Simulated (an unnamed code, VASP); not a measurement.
# ZnSe (Stilleite): VASP beside the unnamed code, part 2 of 2

One calculation is typed for both programs; each brings its own data sets. How far apart do they land? The cell is taken from a series of runs on this material, whose earlier steps may have relaxed, scaled, displaced or heated it; both programs get it as it stands.

VASP 6.6.1 and the unnamed code.

So far: The structure; VASP: dielectric response, r2SCAN.

## (3) the unnamed code: dielectric response, r2SCAN

Level of this step: the unnamed code beside VASP: Kohn-Sham DFT, plane waves, r2SCAN (unnamed code).

The unnamed code runs on its default PAW (the set named soft_2) files.

The same cell, functional and mesh now go to the unnamed code, which takes its cutoff from its data sets.

Input file input.yaml:

```yaml
crystal:
  lattice:
    - [0.0, 2.8338, 2.8338]
    - [2.8338, 0.0, 2.8338]
    - [2.8338, 2.8338, 0.0]
  atoms:
    - { symbol: Zn, position: [0.0, 0.0, 0.0] }
    - { symbol: Se, position: [0.25, 0.25, 0.25] }
kpoints:
  mp_grid: { grid: [8, 8, 8] }
hamiltonian:
  xc: r2scan
scf:
  occupations: { method: fixed }
output:
  eigenvalues: true
dielectric: {}
```

Started as:

```bash
$ dft run input.yaml --threads 4 --pin off --max-ram 8192MiB --backend cpu --events-out ev --progress --plain --runs-dir out
```

Numbers of over 12 decimals in the logs are rounded to 6 here.

What it wrote:

```text
Engine: dft, aarch64-unknown-linux-gnu
Pseudopotentials: kind: paw
Pseudopotential: Zn, paw, valence charge 12, recommended cutoff 500 eV (meta_gga), Zn.paw
Pseudopotential: Se, paw, valence charge 16, recommended cutoff 500 eV (meta_gga), Se.paw
Functional definition: r2SCAN
  parameter k0 = 0.174
  parameter k1 = 0.065
  parameter a1 = 4.9479
  exchange = r2scan_x(k0 = k0, k1 = k1, a1 = a1)
  correlation = r2scan_c
Crystal: 2 atoms, lattice volume = 45.513 Å³
Basis set: ecut = 500 eV, 1139 PW (Γ), exchange–correlation on 120×120×120 points (64 copies of the dense FFT grid, shifted against one another)
Bands: 18, of which v1, the nominal top of the filled ones, is band 14 counted from 1 (13 counted from 0)
Symmetry: 24 space group operations
k-points: 95 of 512 (irreducible under 4 space group operations, time reversal used)
Non-local potential: Zn, projectors of the file, l = 0: 2, l = 1: 2, l = 2: 3, l = 3: 1
Non-local potential: Se, projectors of the file, l = 0: 2, l = 1: 2, l = 2: 3, l = 3: 1
PAW form: soft (Blöchl's): semilocal exchange-correlation on the pseudo side does not see the compensation charge
PAW frozen core: Zn, regenerated for the run's functional (the file was generated under x = pbe(κ = 0.804, μ = 0.219515), c = pbe(β = 0.066725))
PAW frozen core: Se, regenerated for the run's functional (the file was generated under x = pbe(κ = 0.804, μ = 0.219515), c = pbe(β = 0.066725))
PAW one-centre angular grid: Zn, 590 points (default); XC on 261 of its mesh's 2673 points in the sphere
PAW one-centre angular grid: Se, 590 points (default); XC on 160 Gauss nodes
Initial density: superposition of atomic densities (neutral atoms: chi_scale 0, normalization atom), corrected by the library's trained network
Initial wavefunctions: pseudopotential atomic-orbital guess
Functional: x = r2scan, c = r2scan; τ floored in thin density (d = 2e-4 eV/Å³)
SCF iter   1: F=—  HF=-8805.502155 eV  |F-HF|=—  |Δ(HF+E_count)|=         —  Δρ=1.40e-2  dr2=4.15e-2  dr2_τ=5.62e-3  ethr=1.77e-3  ⟨swp⟩=4.9  Hψ=7854  notcnv=0  defer=169
preconditioner: auto → none  [insulator: Δε(μ)=1.858 eV  Ē_g=12.734 eV  n_scr=14 (ndim 8)  ℏωp=23.4 eV  f_vac=0.116  ε∞_Penn≈4.4]
SCF iter   2: F=—  HF=-8805.501954 eV  |F-HF|=—  |Δ(HF+E_count)|=   2.00e-4  Δρ=3.20e-3  dr2=5.39e-3  dr2_τ=1.92e-4  ethr=1.48e-4  ⟨swp⟩=2.1  Hψ=3444  notcnv=0  defer=180
SCF iter   3: F=—  HF=-8805.498430 eV  |F-HF|=—  |Δ(HF+E_count)|=   3.52e-3  Δρ=2.69e-3  dr2=1.38e-3  dr2_τ=1.17e-5  ethr=1.93e-5  ⟨swp⟩=2.2  Hψ=2697  notcnv=0  defer=183
SCF iter   4: F=—  HF=-8805.498612 eV  |F-HF|=—  |Δ(HF+E_count)|=   1.83e-4  Δρ=5.38e-4  dr2=7.86e-5  dr2_τ=3.85e-6  ethr=4.93e-6  ⟨swp⟩=3.0  Hψ=3425  notcnv=0  defer=182
SCF iter   5: F=—  HF=-8805.498602 eV  |F-HF|=—  |Δ(HF+E_count)|=   1.03e-5  Δρ=4.13e-5  dr2=5.11e-7  dr2_τ=1.77e-8  ethr=2.81e-7  ⟨swp⟩=2.0  Hψ=3236  notcnv=0  defer=176
SCF iter   6: F=—  HF=-8805.498602 eV  |F-HF|=—  |Δ(HF+E_count)|=   5.04e-8  Δρ=3.56e-5  dr2=4.72e-7  dr2_τ=5.76e-9  ethr=1.83e-9  ⟨swp⟩=2.0  Hψ=3040  notcnv=0
SCF iter   7: F=—  HF=-8805.498602 eV  |F-HF|=—  |Δ(HF+E_count)|=   4.39e-8  Δρ=1.14e-5  dr2=4.45e-8  dr2_τ=1.32e-10  ethr=1.69e-9  ⟨swp⟩=2.1  Hψ=1993  notcnv=0
SCF iter   8: F=—  HF=-8805.498602 eV  |F-HF|=—  |Δ(HF+E_count)|=  8.55e-11  Δρ=1.82e-6  dr2=1.05e-9  dr2_τ=4.95e-12  ethr=1.59e-10  ⟨swp⟩=2.0  Hψ=2565  notcnv=0
SCF iter   9: F=-8805.498602 eV  HF=-8805.498602 eV  |F-HF|=0.00e0  |Δ(HF+E_count)|=  1.09e-10  Δρ=1.47e-7  dr2=7.93e-12  dr2_τ=3.10e-14  ethr=1.00e-12  ⟨swp⟩=4.8  Hψ=6034  notcnv=0
SCF 1 converged in 9 iterations: F = -8805.498602 eV  dr2 = 7.93e-12
  greatest PAW one-centre occupation: 1.000 electrons in one spin orbital (limit 2), on the Se atom at site 1 (counted from 0), in its partial waves of l = 2
DFPT response loops at Γ: preconditioner auto → none (the input reference at scf.mixing.eps_inf says where Resta's filter doesn't serve); β = 0.50; Broyden in place of MSR1
── the response to a field inside a basis, on 8×8×8 k-points: an SCF that follows is theirs, and a resumed run solves both again ──
Bands: 15, of which v1, the nominal top of the filled ones, is band 14 counted from 1 (13 counted from 0)
k-points: 60 of 512 (irreducible under 6 space group operations, time reversal used)
Initial density: handed on by an earlier stage of this run
Initial wavefunctions: pseudopotential atomic-orbital guess (no wavefunctions were taken with the density)
Eigensolver: Dense (60 Hₖ)
SCF iter   1: F=—  HF=-8805.497654 eV  |F-HF|=—  |Δ(HF+E_count)|=         —  Δρ=8.23e-5  dr2=9.23e-7  dr2_τ=3.94e-7  ethr=1.00e-1
preconditioner: auto → none  [insulator: Δε(μ)=2.255 eV  Ē_g=10.092 eV  n_scr=14 (ndim 8)  ℏωp=23.4 eV  f_vac=0.117  ε∞_Penn≈6.4]
SCF iter   2: F=—  HF=-8805.497660 eV  |F-HF|=—  |Δ(HF+E_count)|=   6.23e-6  Δρ=6.47e-5  dr2=7.60e-7  dr2_τ=7.07e-8  ethr=3.30e-9
SCF iter   3: F=—  HF=-8805.497662 eV  |F-HF|=—  |Δ(HF+E_count)|=   1.71e-6  Δρ=2.05e-5  dr2=6.65e-8  dr2_τ=1.44e-8  ethr=2.71e-9
SCF iter   4: F=-8805.497663 eV  HF=-8805.497663 eV  |F-HF|=5.89e-9  |Δ(HF+E_count)|=   8.93e-7  Δρ=3.53e-6  dr2=1.37e-9  dr2_τ=4.33e-10  ethr=2.37e-10
SCF 1 converged in 4 iterations: F = -8805.497663 eV  dr2 = 1.37e-9
DFPT response loops at Γ: mixed as the last ones told, above
SCF converged after 9 iterations
Free energy (F): -8805.498602 eV
Harris-Foulkes:  -8805.498602 eV  (|F-HF|=0.00e0)
Internal energy: -8805.498602 eV  (E = F + TS)
E sigma→0 (E₀):  -8805.498602 eV
Fermi energy:    6.465953 eV
--- Per-component energies (eV) ---
  E_band       = -399.733693
  E_kinetic    = 249.529002
  E_local      = -4397.878850  (includes V_loc(G=0)·N_el)
  E_nonlocal   = 22.953068
  E_hartree    = 2040.489344
  E_xc         = -222.210663
  E_vxc        = -159.256683  (∫ρ·V_xc dr)
  E_paw        = -3775.490037  (= ΣΔE_a)
  E_vpaw       = -204.134572  (= ΣTr[D̂ρ^β])
  E_aug_tail   = -0.000232  (compensation charges beyond the density's cutoff)
  E_vtau       = 8.075991  (kinetic-family band-sum trace: ∫τ·v_τ [+ j·A + Jᵃ·Aᵃ] dr)
  E_ewald      = -2720.942845
  E_core_change = -1.947389  (= ΣΔE_core)
  E_smearing   = -0.000000  (= −TS)
  E_closure    = -0.000000  (closes the sum)
  Σ components = -8805.498602   (vs F -8805.498602, Δ=0.00e0)
--- Band table (eV; the first three rows and the last of 95) ---
  k-point 0: bands = [... 10 lower, 0.1756, 6.4660, 6.4660, 6.4660, 8.3291, 12.7867, 12.7867, 12.7867]
  k-point 1: bands = [... 10 lower, 0.1743, 5.2141, 6.3127, 6.3127, 9.2503, 12.7157, 13.0475, 13.0475]
  k-point 2: bands = [... 10 lower, 0.1759, 3.4323, 5.9828, 5.9828, 9.7371, 13.4260, 13.4260, 13.5518]
  k-point 94: bands = [... 10 lower, 0.4795, 1.7542, 3.6457, 3.7611, 12.2994, 12.5400, 14.0580, 14.6820]
--- Dielectric response (ions clamped): 3 representative field directions + reference, inside a basis on a mesh of 512 k-points (Σ response iterations 15) ---
  ε∞ (high-frequency dielectric tensor):
        6.408302     0.000000    -0.000000
        0.000000     6.408302     0.000000
       -0.000000     0.000000     6.408302
  Born effective charges Z* (e; rows j = field, columns β = displacement):
    site 0:
         2.05611   -0.00000    0.00000
        -0.00000    2.05611    0.00000
         0.00000    0.00000    2.05611
    site 1:
        -2.05611    0.00000   -0.00000
         0.00000   -2.05611   -0.00000
        -0.00000   -0.00000   -2.05611
  Z* charge neutrality: 4.343e-4 e pre-enforcement
  solved inside a basis spanned on kpoints, on 8×8×8 k-points, its susceptibility summed on 12×12×12: ε∞ is read to err by 1.9e-2, Z* by 1.7e-2 e (field_mesh: kpoints solves on kpoints); Z* is corrected for what the basis lacks
```

The job ended after 30 s (4 threads of Arm Neoverse V2, shared host; peak memory 0.92 GiB).

The column dr2 measures how far the density is from self-consistency, as an energy; F and HF (Harris–Foulkes) agree once it is small.

## (4) Differences

Known differences besides the potentials themselves: VASP keeps PBE cores, the unnamed code makes them for the functional; fixed occupations in the unnamed code, narrow Gaussian smearing in VASP; VASP's response is taken on the typed mesh, the unnamed code refines its own for the field response alone; the data sets hold 28 valence electrons in the unnamed code (on its default PAW (the set named soft_2) files) and 18 in VASP; the cutoff is 500 eV in the unnamed code and 440 eV in VASP; VASP takes ε∞ from a finite field, the unnamed code from linear response. Total energies have different zeros and are not compared.

Compared:

```tsv
quantity	unnamed code	VASP	difference
ε∞ xx	6.41	6.31	+1.52 %
ε∞ yy	6.41	6.31	+1.52 %
ε∞ zz	6.41	6.31	+1.52 %
Born charge of Zn1 (mean of the diagonal) (e)	2.06	2.05	0.00
Born charge of Se2 (mean of the diagonal) (e)	-2.06	-2.05	0.00
```

## (5) Outcome

| Item | Value |
| --- | --- |
| difference in ε∞ xx (dielectric response, r2SCAN) | 1.5 % |

What this shows: The difference in ε∞ xx is 1.5 % (dielectric response, r2SCAN), within the 5 % picked in this series as the mark of a large difference. The data sets hold unlike numbers of valence electrons (28 in the unnamed code and 18 in VASP), so part of the differences may come from the potentials. How closely two codes agree says nothing of how well the functional describes the real material.

## A check: the field's strength, and how tightly its response was converged

The run discussed here is shown in an earlier part, not in this one.

The log of VASP's dielectric run of ZnSe at r2SCAN has this warning:

```text
 -----------------------------------------------------------------------------
|                                                                             |
|           W    W    AA    RRRRR   N    N  II  N    N   GGGG   !!!           |
|           W    W   A  A   R    R  NN   N  II  NN   N  G    G  !!!           |
|           W    W  A    A  R    R  N N  N  II  N N  N  G       !!!           |
|           W WW W  AAAAAA  RRRRR   N  N N  II  N  N N  G  GGG   !            |
|           WW  WW  A    A  R   R   N   NN  II  N   NN  G    G                |
|           W    W  A    A  R    R  N    N  II  N    N   GGGG   !!!           |
|                                                                             |
|     One or more components of EFIELD_PEAD are too large for comfort. In     |
|     all probability, you are too near to the onset of Zener tunneling.      |
|                                                                             |
|          e |E dot A_1| =  0.00000 > 1/10, E_g/N_1 =  0.02333                |
|          e |E dot A_2| =  0.02834 > 1/10, E_g/N_2 =  0.02333                |
|          e |E dot A_3| =  0.02834 > 1/10, E_g/N_3 =  0.02333                |
|                                                                             |
|     Possible SOLUTIONS:                                                     |
|      ) Choose a smaller electric field.                                     |
|      ) Use a less dense grid of k-points.                                   |
|                                                                             |
 -----------------------------------------------------------------------------
```

A finite field only has a stable state while its potential drop over the cells that the k mesh samples stays well below the gap. This field is past VASP's margin for that.

The rerun applies a weaker field. A weak field changes the energy so little that EDIFF has to be far tighter too. Changes to INCAR:

```diff
-EDIFF = 1E-08
+EDIFF = 1E-11
-NELM = 120
+NELM = 500
+EFIELD_PEAD = 0.002 0.002 0.002
```

VASP rounds the bands to 16 for these ranks. Before and after:

| run | field (eV/Å) | ε∞ xx | Born charge xx of the first Zn (e) | Born charge xx of the first Se (e) |
| --- | --- | --- | --- | --- |
| first run | 0.01 | 6.312 | 2.055 | -2.055 |
| tighter thresholds | 0.01 | 6.315 | 2.059 | -2.059 |
| test | 0.004 | 6.314 | 2.059 | -2.059 |
| rerun | 0.002 | 6.314 | 2.059 | -2.059 |

The last two rows agree within 0.001 in ε∞ and 0.001 e, so these results are converged in this setting to about that. The warning on the field is gone from the rerun's log. The first run was on 2 MPI ranks of AMD EPYC 7B13 (Zen 3), shared host. The new runs used another build of VASP 6.6.1, on 8 MPI ranks of AMD EPYC (Zen 4) in a virtual machine, shared host.

The Born charge xx of the first Zn goes from 2.055 to 2.059 e (+0.2 %) and the Born charge xx of the first Se goes from -2.055 to -2.059 e (+0.2 %). The second row already has most of that change, so it comes mainly from how the first run was converged. The other numbers above are still those of the first settings.

Beside the unnamed code, whose run is unchanged (differences are the unnamed code less VASP):

| quantity | unnamed code | VASP, first | VASP, rerun | difference, first | difference, rerun |
| --- | --- | --- | --- | --- | --- |
| ε∞ xx | 6.408 | 6.312 | 6.314 | +0.096 | +0.094 |
| mean Born charge of the first Zn (e) | 2.056 | 2.055 | 2.059 | +0.001 | -0.003 |
| mean Born charge of the first Se (e) | -2.056 | -2.055 | -2.059 | -0.001 | +0.003 |

[Lines on the potential files, build, host, timing and source positions are cut from VASP's logs without a mark.]

[Logs are printed without paths, hosts, clocks, repeated set-up lines and the standing remarks that a program may print on its own settings, such as how far it seeks lower states.]

[Hosts, paths, dates, database ids (printed as entryN), source tags and the programs' standing remarks are cut or masked in the printed files.]

[VASP runs that did not converge can be left out without a line of their own.]
